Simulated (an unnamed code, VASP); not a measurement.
# SnTeS in two plane-wave programs, part 2 of 3

Aim: how closely do two programs agree when they are given the same cell, functional and k mesh? The cell is taken from a series of runs on this material, whose earlier steps may have relaxed, scaled, displaced or heated it; both programs get it as it stands.

VASP 6.6.1 and the unnamed code.

So far: Starting point; the unnamed code: zone-centre phonons, PBE, pair 1.

## Step 3: VASP: zone-centre phonons, PBE, pair 1

Level of this step: PBE; plane waves and PAW (Sn_d, S, Te) (VASP).

The same cell, functional, mesh and smearing now go to VASP, with its own data sets.

Lines of VASP's logs that name or quote its potential files are left out.

Contents of INCAR:

```
SYSTEM = SnTeS
PREC = Accurate
ENCUT = 500
EDIFF = 1E-08
NELM = 120
ISMEAR = 1
SIGMA = 0.2
LREAL = .FALSE.
ALGO = Normal
GGA = PE
NBANDS = 19
LORBIT = 11
LWAVE = .FALSE.
LCHARG = .FALSE.
ISIF = 2
LDIPOL = .TRUE.
IDIPOL = 3
DIPOL = 0.5 0.5 0.332
LVHAR = .TRUE.
IBRION = 8
LASPH = .TRUE.
GGA_COMPAT = .FALSE.
NELMDL = -8
KPAR = 2
```

Contents of POSCAR:

```
SnTeS
1.0
    3.8171894170      0.0000000000      0.0000000000
   -1.9085947085      3.3732479654      0.0000000000
    0.0000000000      0.0000000000     30.0000000000
Sn S Te
1 1 1
Direct
    0.9986616340      0.9973232679      0.3376721917
    0.3323315235      0.6646630470      0.3853500248
    0.6690068426      0.3380136851      0.2736444501
```

Contents of KPOINTS:

```
Automatic mesh
0
Gamma
12 12 1
0 0 0
```

The projector-augmented-wave data sets are Sn_d, S and Te (PBE family, release 64).

Launch:

```
> mpirun -np 2 vasp_std
```

Numbers of over 12 decimals in the logs are rounded to 6 here.

Log:

```text
[banner, memory and clock lines left out]
running    2 mpi-ranks, on    1 nodes
 distrk:  each k-point on    1 cores,    2 groups
 distr:  one band on    1 cores,    1 groups

 POSCAR found type information on POSCAR SnS Te
 POSCAR found :  3 types and       3 ions
 LDA part: xc-table for (Slater+PW92), standard interpolation
 POSCAR, INCAR and KPOINTS ok, starting setup
 FFT: planning ... GRIDC
 FFT: planning ... GRID_SOFT
 FFT: planning ... GRID
 WAVECAR not read
 entering main loop
       N       E                     dE             d eps       ncg     rms          rms(c)
DAV:   1     0.169654009627E+03    0.16965E+03   -0.10188E+04  1970   0.988E+02
DAV:   2     0.793415311974E+01   -0.16172E+03   -0.15763E+03  2164   0.214E+02
DAV:   3    -0.112460178069E+02   -0.19180E+02   -0.19090E+02  2181   0.845E+01
DAV:   4    -0.118371791646E+02   -0.59116E+00   -0.58842E+00  2329   0.175E+01
DAV:   5    -0.118518152487E+02   -0.14636E-01   -0.14633E-01  2515   0.259E+00
DAV:   6    -0.118519546676E+02   -0.13942E-03   -0.13942E-03  2354   0.235E-01
DAV:   7    -0.118519609301E+02   -0.62625E-05   -0.62623E-05  2544   0.441E-02
DAV:   8    -0.118519610239E+02   -0.93724E-07   -0.94139E-07  2378   0.554E-03    0.742E+00
DAV:   9    -0.115488165625E+02    0.30314E+00   -0.14740E+00  2259   0.812E+00    0.483E+00
DAV:  10    -0.115729086414E+02   -0.24092E-01   -0.10815E+00  1956   0.508E+00    0.184E+00
DAV:  11    -0.115300689393E+02    0.42840E-01   -0.50774E-01  1894   0.292E+00    0.490E-01
DAV:  12    -0.115274206589E+02    0.26483E-02   -0.29672E-02  2062   0.113E+00    0.399E-01
DAV:  13    -0.115275789672E+02   -0.15831E-03   -0.56757E-03  2286   0.364E-01    0.277E-01
DAV:  14    -0.115274774458E+02    0.10152E-03   -0.34943E-03  2153   0.273E-01    0.153E-01
[...]
DAV:  26    -0.115275840958E+02   -0.15798E-05   -0.11479E-08  1691   0.494E-04    0.568E-04
DAV:  27    -0.115275848630E+02   -0.76717E-06   -0.13652E-08  1754   0.319E-04    0.540E-04
DAV:  28    -0.115275851475E+02   -0.28453E-06   -0.21199E-09  1884   0.274E-04    0.182E-04
DAV:  29    -0.115275855416E+02   -0.39414E-06   -0.41343E-09  1513   0.229E-04    0.259E-04
DAV:  30    -0.115275855968E+02   -0.55136E-07   -0.26645E-11  1863   0.110E-04    0.185E-04
DAV:  31    -0.115275856823E+02   -0.85490E-07   -0.40391E-10  1548   0.929E-05    0.387E-05
DAV:  32    -0.115275857095E+02   -0.27283E-07    0.18274E-10  1807   0.651E-05    0.510E-05
DAV:  33    -0.115275857192E+02   -0.96416E-08    0.34015E-10  1553   0.323E-05
   1 F= -.11527586E+02 E0= -.11527378E+02  d E =-.624494E-03
 Linear response reoptimize wavefunctions to high precision
DAV:   1    -0.115275857238E+02   -0.46625E-08    0.39277E-10  1716   0.180E-05
DAV:   2    -0.115275857238E+02    0.36380E-11    0.40392E-10  1358   0.643E-06
 Linear response DOF=           9
 Linear response progress:
  Degree of freedom:   1/  9
       N       E                     dE             d eps       ncg     rms          rms(c)
RMM:   1    -0.208500902337E+00   -0.20850E+00    0.69843E-01  3316   0.131E+01
RMM:   2    -0.213976404631E+00   -0.54755E-02   -0.14859E-02  5101   0.924E-01    0.874E-02
RMM:   3    -0.213897050745E+00    0.79354E-04   -0.13221E-03  5631   0.250E-01    0.475E-02
RMM:   4    -0.213641066422E+00    0.25598E-03   -0.12374E-04  5703   0.809E-02    0.203E-02
RMM:   5    -0.213533663040E+00    0.10740E-03   -0.21524E-05  5634   0.328E-02    0.545E-03
RMM:   6    -0.213538534469E+00   -0.48714E-05   -0.27343E-06  6325   0.125E-02    0.242E-03
RMM:   7    -0.213545773046E+00   -0.72386E-05   -0.49966E-07  6234   0.486E-03    0.588E-04
RMM:   8    -0.213548273472E+00   -0.25004E-05    0.15976E-07  6315   0.208E-03    0.107E-04
RMM:   9    -0.213548774561E+00   -0.50109E-06    0.19199E-07  6388   0.907E-04    0.541E-05
RMM:  10    -0.213549063954E+00   -0.28939E-06    0.14149E-07  6264   0.429E-04    0.304E-05
[...]
RMM:   8    -0.102329644517E+00    0.16236E-07   -0.21099E-08  6068   0.577E-04    0.101E-04
RMM:   9    -0.102328877535E+00    0.76698E-06    0.70363E-08  5939   0.195E-04    0.575E-05
RMM:  10    -0.102328985949E+00   -0.10841E-06   -0.15698E-07  5619   0.111E-04    0.321E-05
RMM:  11    -0.102329118962E+00   -0.13301E-06   -0.25473E-08  6369   0.400E-05    0.138E-05
RMM:  12    -0.102329122742E+00   -0.37793E-08    0.79275E-08  5858   0.195E-05    0.579E-06
 first order change of Fermi-energy  -0.35909E-03
 force on displaced ion       2 direction 1 :  -2.768  -0.003   0.001
 Linear response progress:
  Degree of freedom:   5/  9
       N       E                     dE             d eps       ncg     rms          rms(c)
RMM:   1    -0.103363321298E+00   -0.10336E+00    0.36072E-02  3823   0.181E+00
RMM:   2    -0.101949494190E+00    0.14138E-02   -0.36642E-03  2987   0.353E-01    0.118E-01
RMM:   3    -0.102257813926E+00   -0.30832E-03   -0.29557E-04  3134   0.106E-01    0.544E-02
RMM:   4    -0.102576698900E+00   -0.31888E-03   -0.76399E-05  3220   0.491E-02    0.131E-02
RMM:   5    -0.102630983301E+00   -0.54284E-04   -0.61018E-06  3377   0.154E-02    0.600E-03
RMM:   6    -0.102619570060E+00    0.11413E-04   -0.93651E-07  3340   0.523E-03    0.296E-03
RMM:   7    -0.102621171457E+00   -0.16014E-05   -0.53648E-08  3260   0.155E-03    0.198E-03
[...]
RMM:   7    -0.128701979053E+00   -0.12026E-03   -0.98887E-06  3328   0.127E-02    0.239E-03
RMM:   8    -0.128714887598E+00   -0.12909E-04   -0.95124E-07  3473   0.396E-03    0.190E-03
RMM:   9    -0.128754781268E+00   -0.39894E-04   -0.11274E-06  3014   0.324E-03    0.108E-03
RMM:  10    -0.128779967722E+00   -0.25186E-04   -0.64487E-07  3278   0.213E-03    0.738E-04
RMM:  11    -0.128797431096E+00   -0.17463E-04   -0.32244E-07  3019   0.212E-03    0.282E-04
RMM:  12    -0.128796469813E+00    0.96128E-06   -0.13719E-06  3409   0.764E-04    0.164E-04
RMM:  13    -0.128799460344E+00   -0.29905E-05   -0.34943E-07  3317   0.970E-04    0.111E-04
RMM:  14    -0.128798860502E+00    0.59984E-06    0.71453E-07  3314   0.346E-04    0.124E-04
[...]
RMM:  18    -0.128795828594E+00    0.15638E-06    0.91921E-08  3252   0.538E-05    0.102E-05
RMM:  19    -0.128795729837E+00    0.98756E-07   -0.76799E-09  3362   0.324E-05    0.331E-06
RMM:  20    -0.128795773437E+00   -0.43599E-07   -0.74388E-09  3423   0.163E-05    0.133E-06
RMM:  21    -0.128795834292E+00   -0.60855E-07   -0.40763E-09  3087   0.123E-05    0.203E-06
RMM:  22    -0.128795935437E+00   -0.10114E-06   -0.34897E-09  3272   0.104E-05    0.609E-07
RMM:  23    -0.128795999325E+00   -0.63888E-07   -0.91784E-09  3147   0.880E-06    0.361E-07
RMM:  24    -0.128796029156E+00   -0.29831E-07   -0.41584E-09  2942   0.812E-06    0.300E-07
RMM:  25    -0.128796032357E+00   -0.32009E-08   -0.21455E-10  2683   0.773E-06    0.116E-07
 first order change of Fermi-energy  -0.12174E+01
 force on displaced ion       2 direction 3 :   0.000   0.210  -9.295
 Linear response progress:
  Degree of freedom:   7/  9
       N       E                     dE             d eps       ncg     rms          rms(c)
RMM:   1    -0.418514734156E-01   -0.41851E-01    0.21827E-02  6327   0.857E-01
RMM:   2    -0.416026515004E-01    0.24882E-03   -0.17135E-03  4997   0.222E-01    0.535E-02
RMM:   3    -0.417087434691E-01   -0.10609E-03   -0.11435E-04  5539   0.651E-02    0.342E-02
RMM:   4    -0.418216155392E-01   -0.11287E-03   -0.18964E-05  5585   0.283E-02    0.787E-03
RMM:   5    -0.418475294325E-01   -0.25914E-04   -0.13423E-06  6027   0.802E-03    0.257E-03
RMM:   6    -0.418464711838E-01    0.10582E-05   -0.19055E-07  5583   0.310E-03    0.342E-04
RMM:   7    -0.418468323083E-01   -0.36112E-06    0.79259E-08  5993   0.807E-04    0.212E-04
RMM:   8    -0.418473724370E-01   -0.54013E-06    0.20321E-07  5728   0.315E-04    0.414E-05
RMM:   9    -0.418474092173E-01   -0.36780E-07    0.19796E-07  6242   0.108E-04    0.208E-05
RMM:  10    -0.418473828944E-01    0.26323E-07    0.45608E-08  5932   0.339E-05    0.102E-05
RMM:  11    -0.418473776202E-01    0.52742E-08   -0.21536E-09  5904   0.181E-05    0.210E-06
 first order change of Fermi-energy  -0.29274E-04
 force on displaced ion       3 direction 1 :  -1.674   0.000  -0.001
 Linear response progress:
  Degree of freedom:   8/  9
       N       E                     dE             d eps       ncg     rms          rms(c)
RMM:   1    -0.423470601509E-01   -0.42347E-01    0.23527E-02  3677   0.870E-01
RMM:   2    -0.421341270747E-01    0.21293E-03   -0.17335E-03  2912   0.222E-01    0.548E-02
RMM:   3    -0.422417933749E-01   -0.10767E-03   -0.11350E-04  3211   0.652E-02    0.357E-02
RMM:   4    -0.423620550336E-01   -0.12026E-03   -0.19750E-05  3247   0.293E-02    0.795E-03
RMM:   5    -0.423880378339E-01   -0.25983E-04   -0.13478E-06  3498   0.795E-03    0.277E-03
RMM:   6    -0.423882549167E-01   -0.21708E-06   -0.13310E-07  3245   0.300E-03    0.648E-04
RMM:   7    -0.423884790730E-01   -0.22416E-06   -0.37014E-08  3370   0.964E-04    0.279E-04
RMM:   8    -0.423887775757E-01   -0.29850E-06    0.21908E-08  3237   0.337E-04    0.128E-04
RMM:   9    -0.423891743317E-01   -0.39676E-06    0.77993E-08  3363   0.211E-04    0.249E-05
RMM:  10    -0.423891382453E-01    0.36086E-07    0.11212E-07  3532   0.564E-05    0.142E-05
RMM:  11    -0.423891432575E-01   -0.50121E-08   -0.22354E-08  3393   0.277E-05    0.409E-06
 first order change of Fermi-energy   0.67223E-01
 force on displaced ion       3 direction 2 :  -0.000  -1.839  -0.003
 Linear response progress:
  Degree of freedom:   9/  9
       N       E                     dE             d eps       ncg     rms          rms(c)
RMM:   1    -0.821517186436E-01   -0.82152E-01    0.49258E-02  3567   0.151E+00
RMM:   2    -0.732939346411E-01    0.88578E-02   -0.90687E-03  3325   0.461E-01    0.213E-01
RMM:   3    -0.733636472871E-01   -0.69713E-04   -0.59335E-03  3238   0.317E-01    0.194E-01
[... 8 lines left out ...]
RMM:  12    -0.711892459956E-01   -0.21565E-05   -0.13830E-07  3427   0.693E-04    0.244E-04
RMM:  13    -0.711903529905E-01   -0.11070E-05   -0.50691E-07  3419   0.949E-04    0.138E-04
RMM:  14    -0.711903183928E-01    0.34598E-07   -0.34900E-07  3384   0.319E-04    0.955E-05
[...]
RMM:  19    -0.711867245742E-01    0.22711E-06   -0.29360E-08  3277   0.419E-05    0.490E-06
RMM:  20    -0.711867430430E-01   -0.18469E-07    0.10320E-08  3522   0.150E-05    0.219E-06
RMM:  21    -0.711867692789E-01   -0.26236E-07    0.10517E-08  3030   0.118E-05    0.126E-06
RMM:  22    -0.711868152403E-01   -0.45961E-07    0.26518E-09  3263   0.704E-06    0.103E-06
RMM:  23    -0.711868871280E-01   -0.71888E-07    0.54469E-09  3132   0.596E-06    0.704E-07
RMM:  24    -0.711869420566E-01   -0.54929E-07    0.40445E-09  3135   0.526E-06    0.788E-07
RMM:  25    -0.711869557603E-01   -0.13704E-07    0.37874E-09  2733   0.416E-06    0.307E-07
RMM:  26    -0.711869600399E-01   -0.42796E-08    0.42647E-09  2380   0.382E-06    0.851E-08
 first order change of Fermi-energy  -0.11647E+01
 force on displaced ion       3 direction 3 :   0.000  -0.008  -5.752
 Linear response finished
```

From OUTCAR (step 3):

```text
ion  position               nearest neighbor table
   1  0.999  0.997  0.338-   2 2.64   2 2.64   2 2.67   3 2.94   3 2.94   3 2.94
   2  0.332  0.665  0.385-   1 2.64   1 2.64   1 2.67
   3  0.669  0.338  0.274-   1 2.94   1 2.94   1 2.94

  LATTYP: Found a base centered orthorhombic cell.
 ALAT       =     3.8171894170
 B/A-ratio  =     1.7673987832
 C/A-ratio  =     7.8591855742

 Subroutine GETGRP returns: Found  2 space group operations
 (whereof  2 operations were pure point group operations)

The static configuration has the point symmetry C_1h.

 Found     43 irreducible k-points:

   k-points           NKPTS =     43   k-points in BZ     NKDIM =     43   number of bands    NBANDS=     19

   dimension x,y,z NGX =    28 NGY =   28 NGZ =  224
   dimension x,y,z NGXF=    56 NGYF=   56 NGZF=  448

   ENCUT  =  500.0 eV  36.75 Ry    6.06 a.u.   6.96  7.07 54.70*2*pi/ulx,y,z

   NELECT =      26.0000    total number of electrons

 k-points in reciprocal lattice and weights: Automatic mesh
   0.00000000  0.00000000  0.00000000       0.007
   0.08333333 -0.00000000  0.00000000       0.028
   0.16666667  0.00000000  0.00000000       0.028
   0.25000000 -0.00000000  0.00000000       0.028
   0.33333333  0.00000000  0.00000000       0.028
   0.41666667 -0.00000000  0.00000000       0.028
   0.50000000 -0.00000000  0.00000000       0.014
   0.00000000  0.08333333  0.00000000       0.014
   0.08333333  0.08333333  0.00000000       0.028
[...]
0.16666667  0.41666667  0.00000000       0.014
   0.00000000  0.50000000  0.00000000       0.007

 dipolmoment           0.000000      0.000000      0.048476 electrons x Angstroem

 average (electrostatic) potential at core
       1-110.2444       2 -94.4452       3 -96.9501

  Total        0.6041450      0.3635372     -0.0008566      0.0000000      0.0035249      0.0000000
  in kB        2.5057544      1.5078087     -0.0035530      0.0000000      0.0146198      0.0000000
  external PRESSURE =       1.3366701 kB  Pullay stress =       0.0000000 kB

  energy-cutoff  :      500.00
  volume of cell :      386.29
      direct lattice vectors                 reciprocal lattice vectors
     3.817189417  0.000000000  0.000000000     0.261972852  0.148225095  0.000000000
    -1.908594708  3.373247965  0.000000000     0.000000000  0.296450190  0.000000000
     0.000000000  0.000000000 30.000000000     0.000000000  0.000000000  0.033333333

 POSITION                                       TOTAL-FORCE (eV/Angst)
 -----------------------------------------------------------------------------------
      1.90859      3.36422     10.13017         0.000000     -0.001681      0.005652
      0.00000      2.24207     11.56050        -0.000000      0.001896      0.001755
      1.90859      1.14020      8.20933        -0.000000     -0.000215     -0.007407
 -----------------------------------------------------------------------------------
    total drift:                               -0.000000      0.000547     -0.001141

 Eigenvectors and eigenvalues of the dynamical matrix
 ----------------------------------------------------

   1 f  =    9.015964 THz    56.648975 2PiTHz  300.740200 cm-1    37.287016 meV
             X         Y         Z           dx          dy          dz
      1.908595  3.364219 10.130166     0.000000    0.014822   -0.360830
      0.000000  2.242073 11.560501    -0.000000   -0.031284    0.930880
      1.908595  1.140204  8.209334    -0.000000    0.001082    0.045426

   2 f  =    5.097425 THz    32.028064 2PiTHz  170.031786 cm-1    21.081245 meV
             X         Y         Z           dx          dy          dz
      1.908595  3.364219 10.130166     0.457934    0.000000   -0.000000
      0.000000  2.242073 11.560501    -0.888970    0.000000   -0.000000
      1.908595  1.140204  8.209334     0.005363    0.000000   -0.000000

   3 f  =    4.779053 THz    30.027673 2PiTHz  159.412036 cm-1    19.764565 meV
             X         Y         Z           dx          dy          dz
      1.908595  3.364219 10.130166    -0.000000   -0.434931    0.011087
      0.000000  2.242073 11.560501     0.000000    0.898462    0.042707
      1.908595  1.140204  8.209334     0.000000   -0.031548   -0.025678

   4 f  =    3.773989 THz    23.712670 2PiTHz  125.886713 cm-1    15.607956 meV
             X         Y         Z           dx          dy          dz
      1.908595  3.364219 10.130166     0.000000   -0.015196   -0.407599
      0.000000  2.242073 11.560501     0.000000    0.032566   -0.200099
      1.908595  1.140204  8.209334     0.000000   -0.001778    0.890241

   5 f  =    2.544316 THz    15.986412 2PiTHz   84.869262 cm-1    10.522443 meV
             X         Y         Z           dx          dy          dz
      1.908595  3.364219 10.130166    -0.000000   -0.619923    0.001593
      0.000000  2.242073 11.560501    -0.000000   -0.274267    0.000333
      1.908595  1.140204  8.209334     0.000000    0.735165    0.001723

   6 f  =    2.439194 THz    15.325905 2PiTHz   81.362741 cm-1    10.087690 meV
             X         Y         Z           dx          dy          dz
      1.908595  3.364219 10.130166    -0.605562    0.000000   -0.000000
      0.000000  2.242073 11.560501    -0.307514    0.000000   -0.000000
      1.908595  1.140204  8.209334     0.733982   -0.000000   -0.000000

   7 f/i=    0.002424 THz     0.015233 2PiTHz    0.080868 cm-1     0.010026 meV
             X         Y         Z           dx          dy          dz
      1.908595  3.364219 10.130166    -0.000000   -0.652726   -0.000766
      0.000000  2.242073 11.560501    -0.000000   -0.339733   -0.000508
      1.908595  1.140204  8.209334    -0.000000   -0.677148   -0.000531

   8 f/i=    0.008568 THz     0.053835 2PiTHz    0.285802 cm-1     0.035435 meV
             X         Y         Z           dx          dy          dz
      1.908595  3.364219 10.130166     0.650839   -0.000000   -0.000000
      0.000000  2.242073 11.560501     0.339364   -0.000000   -0.000000
      1.908595  1.140204  8.209334     0.679147   -0.000000   -0.000000

   9 f/i=    1.489465 THz     9.358584 2PiTHz   49.683202 cm-1     6.159929 meV
             X         Y         Z           dx          dy          dz
      1.908595  3.364219 10.130166    -0.000000   -0.005322   -0.838772
      0.000000  2.242073 11.560501    -0.000000    0.009298   -0.302651
      1.908595  1.140204  8.209334    -0.000000    0.001996   -0.452488

 ELASTIC MODULI CONTR FROM IONIC RELAXATION (kBar)
 Direction    XX          YY          ZZ          XY          YZ          ZX
 --------------------------------------------------------------------------------
 XX         -65.1645    -37.4867    -74.1465      0.0000      9.4264     -0.0000
 YY         -37.4867    -60.2782    -72.0452      0.0000    -10.8791     -0.0000
 ZZ         -74.1465    -72.0452   -139.3112      0.0000     -1.3284     -0.0000
 XY           0.0000      0.0000      0.0000     -1.1330     -0.0000      4.5456
 YZ           9.4264    -10.8791     -1.3284     -0.0000    -27.0861      0.0000
 ZX          -0.0000     -0.0000     -0.0000      4.5456      0.0000    -70.7822
 --------------------------------------------------------------------------------

 vacuum level on the upper side and lower side of the slab         2.691         2.010
```

Energies printed during the response cycles are not total energies of the cell.

## Step 4: Comparison

Known differences besides the potentials themselves: the unnamed code cuts the interaction across the vacuum, VASP repeats the sheet with a dipole correction (LDIPOL); the data sets hold 36 valence electrons in the unnamed code (on its PAW soft_1 files) and 26 in VASP; the cutoff is 420 eV in the unnamed code and 500 eV in VASP. Total energies have different zeros and are not compared.

Both answers:

```csv
quantity,unnamed code,VASP,difference
frequency 1 of the sorted lists (cm⁻¹),0.0,-49.7,+49.7
```

That frequency is where the two lists differ most. Here are all the zone-centre modes by rising frequency (cm⁻¹; imaginary ones negative). Three are rigid translations and should lie at zero:

```csv
program,modes
unnamed code,"0.0, 0.0, 0.0, 80.9, 84.6, 136.0, 160.7, 171.2, 290.3"
VASP,"-49.7, -0.3, -0.1, 81.4, 84.9, 125.9, 159.4, 170.0, 300.7"
```

Not compared: the zone-centre modes one by one (VASP has an acoustic mode far from zero). Where the cell holds vacuum, a pressure given here is an average over it and none of the material.

## Going back: the dipole correction in a response run

The input of VASP's phonon run in step 3 combines linear response (IBRION = 8) with the dipole correction (LDIPOL). VASP doesn't warn of that, but in this version the combination can spoil the modes that move atoms along the normal. The modes show it: a free slab can be moved in any direction at no cost, so three of them must be zero, yet only two lie within 10 cm⁻¹ of zero.

The rerun leaves the dipole correction out. Changes to INCAR:

```diff
-LDIPOL = .TRUE.
-IDIPOL = 3
-DIPOL = 0.5 0.5 0.332
-LVHAR = .TRUE.
-KPAR = 2
+KPAR = 8
```

KPAR shares the k points among the ranks. Before and after:

| run | LDIPOL |
| --- | --- |
| first run | on |
| rerun | off |
| finite displacements | on |

The modes in cm⁻¹, with imaginary ones negative and each column sorted, so that a row need not be the same vibration throughout:

| no. | first run | rerun | finite displacements | unnamed code, unchanged |
| --- | --- | --- | --- | --- |
| 1 | -49.7 | -0.3 | -0.3 | 0.0 |
| 2 | -0.3 | -0.2 | -0.2 | 0.0 |
| 3 | -0.1 | -0.1 | -0.1 | 0.0 |
| 4 | 81.4 | 81.4 | 81.3 | 80.9 |
| 5 | 84.9 | 84.9 | 84.9 | 84.6 |
| 6 | 125.9 | 136.4 | 136.5 | 136.0 |
| 7 | 159.4 | 159.3 | 159.4 | 160.7 |
| 8 | 170.0 | 170.0 | 169.9 | 171.2 |
| 9 | 300.7 | 290.5 | 290.8 | 290.3 |

Finite displacements (IBRION = 6) are an independent check, and do work with the dipole correction. Row by row, the rerun and that check differ by at most 0.4 cm⁻¹. The first run was on 2 MPI ranks of Intel Xeon 6975P-C (Granite Rapids), shared host. The new runs used another build of VASP 6.6.1, on 8 MPI ranks of AMD EPYC (Zen 4) in a virtual machine, shared host.

Row by row, the first run and the rerun differ most at no. 1 (-49.7 against -0.3 cm⁻¹), no. 6 (125.9 against 136.4 cm⁻¹) and no. 9 (300.7 against 290.5 cm⁻¹). Row by row, the rerun and the unnamed code differ by at most 1.5 cm⁻¹. These values supersede the first ones. Other numbers and conclusions above still rest on the first settings, and may be off too.

(Continued in part 3 of 3.)

[Lines on the potential files, build, host, timing and source positions are cut from VASP's logs without a mark.]

[Logs are printed without paths, hosts, clocks, repeated set-up lines and the standing remarks that a program may print on its own settings, such as how far it seeks lower states.]

[Hosts, paths, dates, database ids (printed as entryN), source tags and the programs' standing remarks are cut or masked in the printed files.]

[VASP runs that did not converge can be left out without a line of their own.]
